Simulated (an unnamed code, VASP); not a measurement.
# HoBi2IO4 in two plane-wave programs, part 2 of 3

One calculation is typed for both programs; each brings its own data sets. How far apart do they land?  Valence electrons are named where the data sets of a main pair hold unlike numbers.

VASP 6.6.1 and the unnamed code.

So far. Step 2 (unnamed code: single point, PBEsol): The run ends at a pressure of -0.97 GPa, with forces up to 0.18 eV/Å.

In doubt: a part-filled 4f shell, where there is one, can sit in one of many states (step 2), so energies may not be the lowest and differences between runs may mislead; derivatives with an open 4f shell can jump between states (step 2), which bears on forces and vibrations.

## (3) VASP: single point, PBEsol

Level of this step: PBEsol, spin-polarised from a ferromagnetic start (one magnetic atom a cell); plane waves and PAW (Bi_d, Ho, I, O) (VASP).

The same cell, functional, mesh and smearing now go to VASP, with its own data sets.

Lines of VASP's logs that name or quote its potential files are left out.

The input, INCAR:

```
SYSTEM = HoBi2IO4
PREC = Normal
ENCUT = 480
EDIFF = 1E-06
NELM = 150
ISMEAR = 0
SIGMA = 0.05
LREAL = .FALSE.
ALGO = Normal
GGA = PS
NBANDS = 48
ISPIN = 2
MAGMOM = 0 0 4 0 0 0 0 0
LASPH = .TRUE.
LMAXMIX = 6
AMIX = 0.2
BMIX = 1E-04
AMIX_MAG = 0.8
BMIX_MAG = 1E-04
LORBIT = 11
LWAVE = .FALSE.
LCHARG = .FALSE.
KPAR = 2
NEDOS = 1200
```

The input, POSCAR:

```
HoBi2IO4
1.0
    3.8975000000      0.0000000000      0.0000000000
    0.0000000000      3.8975000000      0.0000000000
    0.0000000000      0.0000000000      9.5590000000
Bi Ho I O
2 1 1 4
Direct
    0.5000000000      0.5000000000      0.2584000000
    0.5000000000      0.5000000000      0.7416000000
    0.0000000000      0.0000000000      0.0000000000
    0.0000000000      0.0000000000      0.5000000000
    0.0000000000      0.5000000000      0.1420000000
    0.5000000000      0.0000000000      0.1420000000
    0.0000000000      0.5000000000      0.8580000000
    0.5000000000      0.0000000000      0.8580000000
```

The input, KPOINTS:

```
Automatic mesh
0
Gamma
5 5 2
0 0 0
```

PAW data sets: Bi_d, Ho, I and O (PBE family, release 64).

The run is started by

```console
> mpirun -np 2 vasp_std
```

Numbers of over 12 decimals in the logs are rounded to 6 here.

Log:

```text
[banner, memory and clock lines left out]
running    2 mpi-ranks, on    1 nodes
 distrk:  each k-point on    1 cores,    2 groups
 distr:  one band on    1 cores,    1 groups

 POSCAR found type information on POSCAR BiHoI O
 POSCAR found :  4 types and       8 ions
|                                                                             |
|               ----> ADVICE to this user running VASP <----                  |
|                                                                             |
|     You enforced a specific xc type in the INCAR file but a different       |
|     [... a line on the potential file left out ...]
|     I HOPE YOU KNOW WHAT YOU ARE DOING!                                     |
|                                                                             |

 LDA part: xc-table for (Slater+PW92), standard interpolation
 POSCAR, INCAR and KPOINTS ok, starting setup
 FFT: planning ... GRIDC
 FFT: planning ... GRID_SOFT
 FFT: planning ... GRID
 WAVECAR not read
 entering main loop
       N       E                     dE             d eps       ncg     rms          rms(c)
DAV:   1     0.915082755524E+03    0.91508E+03   -0.36065E+04  3504   0.649E+03
DAV:   2     0.111636859613E+03   -0.80345E+03   -0.77027E+03  3472   0.111E+03
DAV:   3    -0.461041800419E+02   -0.15774E+03   -0.14958E+03  3464   0.275E+02
DAV:   4    -0.590327063936E+02   -0.12929E+02   -0.12780E+02  3488   0.752E+01
DAV:   5    -0.613456983378E+02   -0.23130E+01   -0.22884E+01  4496   0.228E+01    0.470E+01
DAV:   6    -0.529724135789E+02    0.83733E+01   -0.22988E+01  4352   0.687E+01    0.729E+01
DAV:   7    -0.536706879404E+02   -0.69827E+00   -0.58622E+00  3232   0.158E+01    0.431E+01
DAV:   8    -0.533611447525E+02    0.30954E+00   -0.13346E+00  4320   0.334E+01    0.441E+01
DAV:   9    -0.534305331612E+02   -0.69388E-01   -0.14409E+00  4032   0.164E+01    0.359E+01
DAV:  10    -0.529713719785E+02    0.45916E+00   -0.69641E-01  3744   0.331E+01    0.341E+01
DAV:  11    -0.531688196109E+02   -0.19745E+00   -0.28723E-01  3760   0.889E+00    0.344E+01
DAV:  12    -0.532456669176E+02   -0.76847E-01   -0.55990E-02  4000   0.116E+01    0.355E+01
DAV:  13    -0.532147154346E+02    0.30951E-01   -0.37887E-02  3808   0.103E+01    0.388E+01
DAV:  14    -0.532238263469E+02   -0.91109E-02   -0.92748E-02  4176   0.407E+00    0.423E+01
[...]
DAV:  31    -0.531823356125E+02   -0.82753E-04   -0.10757E-03  4368   0.290E-01    0.227E+00
DAV:  32    -0.531823518261E+02   -0.16214E-04   -0.20948E-04  4064   0.137E-01    0.142E+00
DAV:  33    -0.531823144738E+02    0.37352E-04   -0.18323E-04  3744   0.309E-01    0.223E+00
DAV:  34    -0.531823570626E+02   -0.42589E-04   -0.32415E-04  3608   0.295E-01    0.479E-01
DAV:  35    -0.531823669516E+02   -0.98890E-05   -0.38793E-05  3696   0.904E-02    0.315E-01
DAV:  36    -0.531823756868E+02   -0.87352E-05   -0.11059E-05  3128   0.853E-02    0.142E-01
DAV:  37    -0.531823751153E+02    0.57149E-06   -0.11422E-05  3168   0.919E-02    0.819E-02
DAV:  38    -0.531823754635E+02   -0.34813E-06   -0.26557E-06  2000   0.267E-02
   1 F= -.53182375E+02 E0= -.53182375E+02  d E =-.309122E-13  mag=     4.0000
```

Parts of OUTCAR (step 3):

```text
ion  position               nearest neighbor table
   1  0.500  0.500  0.258-   5 2.24   6 2.24   6 2.24   5 2.24   4 3.60   4 3.60   4 3.60   4 3.60
                             3 3.70   3 3.70   3 3.70   3 3.70
   2  0.500  0.500  0.742-   7 2.24   8 2.24   8 2.24   7 2.24   4 3.60   4 3.60   4 3.60   4 3.60
                             3 3.70   3 3.70   3 3.70   3 3.70
   3  0.000  0.000  0.000-   5 2.37   6 2.37   7 2.37   8 2.37   5 2.37   7 2.37   6 2.37   8 2.37
                             1 3.70   2 3.70   1 3.70   2 3.70   1 3.70   2 3.70   1 3.70   2 3.70
   4  0.000  0.000  0.500-   1 3.60   2 3.60   1 3.60   2 3.60   1 3.60   2 3.60   1 3.60   2 3.60

  LATTYP: Found a simple tetragonal cell.
 ALAT       =     3.8975000000
 C/A-ratio  =     2.4525978191

 Subroutine GETGRP returns: Found 16 space group operations
 (whereof 16 operations were pure point group operations)

The static configuration has the point symmetry D_4h.

 Found     12 irreducible k-points:

   k-points           NKPTS =     12   k-points in BZ     NKDIM =     12   number of bands    NBANDS=     48

   dimension x,y,z NGX =    24 NGY =   24 NGZ =   54
   dimension x,y,z NGXF=    48 NGYF=   48 NGZF=  108

   ENCUT  =  480.0 eV  35.28 Ry    5.94 a.u.   6.96  6.96 17.08*2*pi/ulx,y,z

   NELECT =      82.0000    total number of electrons

 k-points in reciprocal lattice and weights: Automatic mesh
   0.00000000  0.00000000  0.00000000       0.020
   0.20000000  0.00000000  0.00000000       0.080
   0.40000000  0.00000000  0.00000000       0.080
   0.20000000  0.20000000  0.00000000       0.080
   0.40000000  0.20000000  0.00000000       0.160
   0.40000000  0.40000000  0.00000000       0.080
   0.00000000  0.00000000  0.50000000       0.020
   0.20000000  0.00000000  0.50000000       0.080
   0.40000000  0.00000000  0.50000000       0.080
   0.20000000  0.20000000  0.50000000       0.080
   0.40000000  0.20000000  0.50000000       0.160
   0.40000000  0.40000000  0.50000000       0.080

 average (electrostatic) potential at core
       1-105.1236       2-105.1236       3 -35.3627       4 -89.8514       5 -69.0991
       6 -69.0991       7 -69.0991       8 -69.0991

 E-fermi :   5.6927

 spin component 1
 k-point     1 :       0.0000    0.0000    0.0000
  band No.  band energies     occupation
    ...
     39       4.0048      1.00000
     40       4.0125      1.00000
     41       4.3117      1.00000
     42       4.3117      1.00000
     43       4.3958      1.00000
     44       6.2121      0.00000
     45       8.3409      0.00000
     46       9.6808      0.00000
     47       9.6808      0.00000
     48       9.8779      0.00000

 k-point     2 :       0.2000    0.0000    0.0000
  band No.  band energies     occupation
    ...
     39       3.7790      1.00000
     40       3.8032      1.00000
     41       3.9720      1.00000
     42       4.4605      1.00000
     43       4.4920      1.00000
     44       7.5973      0.00000
     45       8.0067      0.00000
     46       9.1539      0.00000
     47       9.9496      0.00000
     48      10.2879      0.00000

 k-point     3 :       0.4000    0.0000    0.0000
  band No.  band energies     occupation
    ...
     39       3.5864      1.00000
     40       3.7509      1.00000
     41       4.2021      1.00000
     42       4.3651      1.00000
     43       4.7454      1.00000
     44       7.8522      0.00000
     45       8.9156      0.00000
     46       9.3363      0.00000
     47       9.6796      0.00000
     48      10.4756      0.00000

 k-point     4 :       0.2000    0.2000    0.0000
  band No.  band energies     occupation
    ...
     39       3.5294      1.00000
     40       3.9734      1.00000
     41       4.0055      1.00000
     42       4.2527      1.00000
     43       4.2593      1.00000
     44       7.8570      0.00000
     45       8.4647      0.00000
     46       8.9900      0.00000
     47       9.1091      0.00000
     48      10.1732      0.00000

 k-point     5 :       0.4000    0.2000    0.0000
  band No.  band energies     occupation
    ...
     39       3.4924      1.00000
     40       3.7070      1.00000
     41       3.7331      1.00000
     42       4.0195      1.00000
     43       4.0323      1.00000
     44       8.0141      0.00000
     45       8.9370      0.00000
     46       8.9792      0.00000
     47       9.5738      0.00000
     48       9.8932      0.00000

 k-point     6 :       0.4000    0.4000    0.0000
  band No.  band energies     occupation
    ...
     39       3.4620      1.00000
     40       3.5098      1.00000
     41       3.5873      1.00000
     42       3.7464      1.00000
     43       4.4821      1.00000
     44       8.0859      0.00000
     45       8.2053      0.00000
     46       8.3103      0.00000
     47       9.0940      0.00000
     48       9.5799      0.00000

  Total       -0.9157436     -0.9157436     -0.8735234      0.0000000      0.0000000      0.0000000
  in kB      -10.1041496    -10.1041496     -9.6382998      0.0000000      0.0000000      0.0000000
  external PRESSURE =      -9.9488663 kB  Pullay stress =       0.0000000 kB

  energy-cutoff  :      480.00
  volume of cell :      145.21
      direct lattice vectors                 reciprocal lattice vectors
     3.897500000  0.000000000  0.000000000     0.256574727  0.000000000  0.000000000
     0.000000000  3.897500000  0.000000000     0.000000000  0.256574727  0.000000000
     0.000000000  0.000000000  9.559000000     0.000000000  0.000000000  0.104613453

 POSITION                                       TOTAL-FORCE (eV/Angst)
 -----------------------------------------------------------------------------------
      1.94875      1.94875      2.47005        -0.000000     -0.000000     -0.112274
      1.94875      1.94875      7.08895         0.000000     -0.000000      0.112274
      0.00000      0.00000      0.00000        -0.000000      0.000000      0.000000
      0.00000      0.00000      4.77950        -0.000000      0.000000      0.000000
      0.00000      1.94875      1.35738        -0.000000      0.000000      0.092301
      1.94875      0.00000      1.35738        -0.000000      0.000000      0.092301
      0.00000      1.94875      8.20162        -0.000000      0.000000     -0.092301
      1.94875      0.00000      8.20162        -0.000000      0.000000     -0.092301
 -----------------------------------------------------------------------------------
    total drift:                                0.000000     -0.000000      0.000000

  FREE ENERGIE OF THE ION-ELECTRON SYSTEM (eV)
  ---------------------------------------------------
  free  energy   TOTEN  =       -53.1823754635 eV

  energy  without entropy=      -53.1823754635  energy(sigma->0) =      -53.18237546

 total charge
# of ion       s       p       d       f       tot
--------------------------------------------------
    1        1.591   0.964  10.032   0.000  12.587
    2        1.591   0.964  10.032   0.000  12.587
    3        2.058   5.779   0.436  10.095  18.368
    4        1.507   2.788   0.013   0.000   4.308
    5        1.570   3.425   0.000   0.000   4.995
    6        1.570   3.425   0.000   0.000   4.995
    7        1.570   3.425   0.000   0.000   4.995
    8        1.570   3.425   0.000   0.000   4.995
--------------------------------------------------
tot         13.029  24.194  20.512  10.095  67.830

 magnetization (x)
# of ion       s       p       d       f       tot
--------------------------------------------------
    1        0.001  -0.001   0.000   0.000  -0.000
    2        0.001  -0.001   0.000   0.000  -0.000
    3        0.001  -0.027   0.012   3.840   3.826
    4        0.000   0.002  -0.000   0.000   0.002
    5        0.001   0.023   0.000   0.000   0.024
    6        0.001   0.023   0.000   0.000   0.024
    7        0.001   0.023   0.000   0.000   0.024
    8        0.001   0.023   0.000   0.000   0.024
--------------------------------------------------
tot          0.006   0.065   0.012   3.840   3.923

[... 6 further parts left out ...]
```

The cell holds one magnetic atom, so no antiferromagnetic order fits into it. The gap is read on the k-mesh alone, so it is an upper bound where the band edges lie off the mesh. Without U or exact exchange, f electrons of an open shell come out too delocalised. The PAW data sets were made with PBE, which is usual practice but a small mismatch for other functionals.

## (4) Differences

Known differences besides the potentials themselves: the data sets hold 92 valence electrons in the unnamed code (on its default PAW (the set named soft_2) files) and 82 in VASP; the cutoff is 420 eV in the unnamed code and 480 eV in VASP (PREC = Normal); the unnamed code makes its cores anew for this functional, VASP keeps those of its PBE data sets; site moments are counted in spheres of each program's own size. Total energies have different zeros and are not compared.

The two programs side by side:

```tsv
quantity	unnamed code	VASP	difference
pressure (GPa)	-0.97	-0.99	+0.03
pressure without the unnamed code's Pulay correction (GPa)	-1.35	-0.99	-0.36
gap on the k mesh (eV)	0.743	0.641	+0.102
total moment (μB)	4.00	4.00	0.00
moment on Ho3 (μB)	3.86	3.83	+0.03
```

Forces (eV/Å; atoms numbered as in POSCAR):

```tsv
atom	unnamed code x, y, z	VASP x, y, z
Bi1	0.000, 0.000, -0.183	0.000, 0.000, -0.112
Bi2	0.000, 0.000, 0.183	0.000, 0.000, 0.112
Ho3	0.000, 0.000, 0.000	0.000, 0.000, 0.000
I4	0.000, 0.000, 0.000	0.000, 0.000, 0.000
O5	0.000, 0.000, 0.113	0.000, 0.000, 0.092
O6	0.000, 0.000, 0.113	0.000, 0.000, 0.092
O7	0.000, 0.000, -0.113	0.000, 0.000, -0.092
O8	0.000, 0.000, -0.113	0.000, 0.000, -0.092
```

The forces differ by 22 meV/Å r.m.s., which is 44.4 % of the r.m.s. force of 0.050 eV/Å (both taken over all components). A gap on the mesh is an upper bound, since the band edges may lie between its points; neither run holds spin-orbit coupling, which can move the band edges of a compound of Bi. VASP's last cycles still show a density residual of 8e-03, so its state may not be settled. The unnamed code's pressure holds a Pulay correction of 0.38 GPa; VASP's holds none.

## (5) What the set-up changes

Further runs change the set-up of one program: the unnamed code's method, potentials or start, or VASP's data sets, cutoff or form of LDA. The table gives the unnamed code less VASP for each quantity, since a change that brings one quantity closer may part another.

```tsv
run	r.m.s. force difference (meV/Å)	pressure (GPa)	gap on the k mesh (eV)	total moment (μB)	pressure without the unnamed code's Pulay correction (GPa)
as above	22	0.026	0.10	0	-0.36
cores kept as stored	21	0.042	0.10	0	-0.33
The unnamed code's larger PAW set (cutoff 900 eV)	21	0.082	0.10	0
```

Wall times of the further runs, in the table's order: the unnamed code 23 s and the unnamed code 72 s, on 4 threads of Arm Neoverse V2, shared host.

## (6) VASP: single point, PBEsol, DFT+U

With cell and atoms fixed, the geometry can't cause a difference; cores, projectors, grids and the points listed under the comparison can.

INCAR: that of step 3 with these lines changed.

```diff
@@ -13,2 +13,8 @@
 MAGMOM = 0 0 4 0 0 0 0 0
+LDAU = .TRUE.
+LDAUTYPE = 2
+LDAUL = -1 3 -1 -1
+LDAUU = 0 8 0 0
+LDAUJ = 0 0 0 0
+LDAUPRINT = 1
 LASPH = .TRUE.
```

POSCAR is that of step 3.

KPOINTS is that of step 3.

The run is started by

```console
> mpirun -np 2 vasp_std
```

Log:

```text
[banner, memory and clock lines left out]
running    2 mpi-ranks, on    1 nodes
[...]
[... a notice as in an earlier step ...]

 LDA part: xc-table for (Slater+PW92), standard interpolation
 POSCAR, INCAR and KPOINTS ok, starting setup
[...]
entering main loop
       N       E                     dE             d eps       ncg     rms          rms(c)
DAV:   1     0.935077563471E+03    0.93508E+03   -0.35978E+04  3512   0.672E+03
DAV:   2     0.130466885878E+03   -0.80461E+03   -0.76913E+03  3360   0.116E+03
DAV:   3    -0.355798482348E+02   -0.16605E+03   -0.15692E+03  3376   0.283E+02
DAV:   4    -0.502614254359E+02   -0.14682E+02   -0.14499E+02  3376   0.811E+01
[...]
DAV:  61    -0.526834622459E+02    0.93372E-04   -0.58299E-05  4296   0.241E-01    0.388E+00
DAV:  62    -0.526834799107E+02   -0.17665E-04   -0.47452E-05  3800   0.367E-02    0.388E+00
DAV:  63    -0.526834794417E+02    0.46890E-06   -0.16729E-06  2024   0.111E-02
   1 F= -.52683479E+02 E0= -.52683479E+02  d E =-.813068E-11  mag=     4.0000
```

## A fault in the set-up: the electronic cycle stopped too early

The electronic cycle of VASP's single point in step 6 ended like this:

```text
DAV:  61    -0.526834622459E+02    0.93372E-04   -0.58299E-05  4296   0.241E-01    0.388E+00
DAV:  62    -0.526834799107E+02   -0.17665E-04   -0.47452E-05  3800   0.367E-02    0.388E+00
DAV:  63    -0.526834794417E+02    0.46890E-06   -0.16729E-06  2024   0.111E-02
```

It met EDIFF = 1e-06 eV while the density's residual, rms(c) in the last column, was still 0.39. EDIFF only tests the change in energy from one step to the next, and that can pause while the density is still moving.

The rerun has a tighter EDIFF. Changes to INCAR:

```diff
-EDIFF = 1E-06
+EDIFF = 1E-09
-NELM = 150
+NELM = 300
```

Started by `mpirun -np 2 vasp_std`, it ends with:

```text
DAV:  94    -0.526813585332E+02   -0.17881E-08   -0.96177E-10  1448   0.117E-03    0.728E-04
DAV:  95    -0.526813585317E+02    0.14879E-08   -0.69641E-10  1400   0.531E-04    0.356E-04
DAV:  96    -0.526813585308E+02    0.96043E-09   -0.78676E-10  1440   0.243E-04
   1 F= -.52681359E+02 E0= -.52681359E+02  d E =-.159581E-13  mag=     4.0000
```

The runs of the test:

| run | EDIFF (eV) | last rms(c) | energy (eV) | moment of the cell (μB) | largest force (eV/Å) |
| --- | --- | --- | --- | --- | --- |
| first run | 1e-06 | 3.9e-01 | -52.6835 | 4.000 | 0.082 |
| the same again | 1e-06 | 1.2e-02 | -52.6814 | 4.000 | 0.108 |
| test | 1e-08 | 4.0e-03 | -52.6814 | 4.000 | 0.109 |
| rerun | 1e-09 | 3.6e-05 | -52.6814 | 4.000 | 0.109 |

The last two rows agree within 0.0001 eV, 0.001 μB and 0.001 eV/Å, so these results are converged in this setting to about that. The first run was on 2 MPI ranks of Intel Xeon Platinum 8375C at 2.90GHz (Ice Lake), shared host. The new runs used another build of VASP 6.6.1, on 2 MPI ranks of AMD EPYC (Zen 3) in a virtual machine, shared host.

The largest force goes from 0.082 to 0.109 eV/Å (+32.8 %). Single force components change by up to 0.027 eV/Å. These values supersede the first ones. Other numbers and conclusions above still rest on the first settings, and may be off too.

Beside the unnamed code, whose run is unchanged (differences are the unnamed code less VASP):

| quantity | unnamed code | VASP, first | VASP, rerun | difference, first | difference, rerun |
| --- | --- | --- | --- | --- | --- |
| moment of the cell (μB) | 4.000 | 4.000 | 4.000 | 0.000 | 0.000 |

[end of part 2 of 3]

[Lines on the potential files, build, host, timing and source positions are cut from VASP's logs without a mark.]

[Logs are printed without paths, hosts, clocks, repeated set-up lines and the standing remarks that a program may print on its own settings, such as how far it seeks lower states.]

[Hosts, paths, dates, database ids (printed as entryN), source tags and the programs' standing remarks are cut or masked in the printed files.]
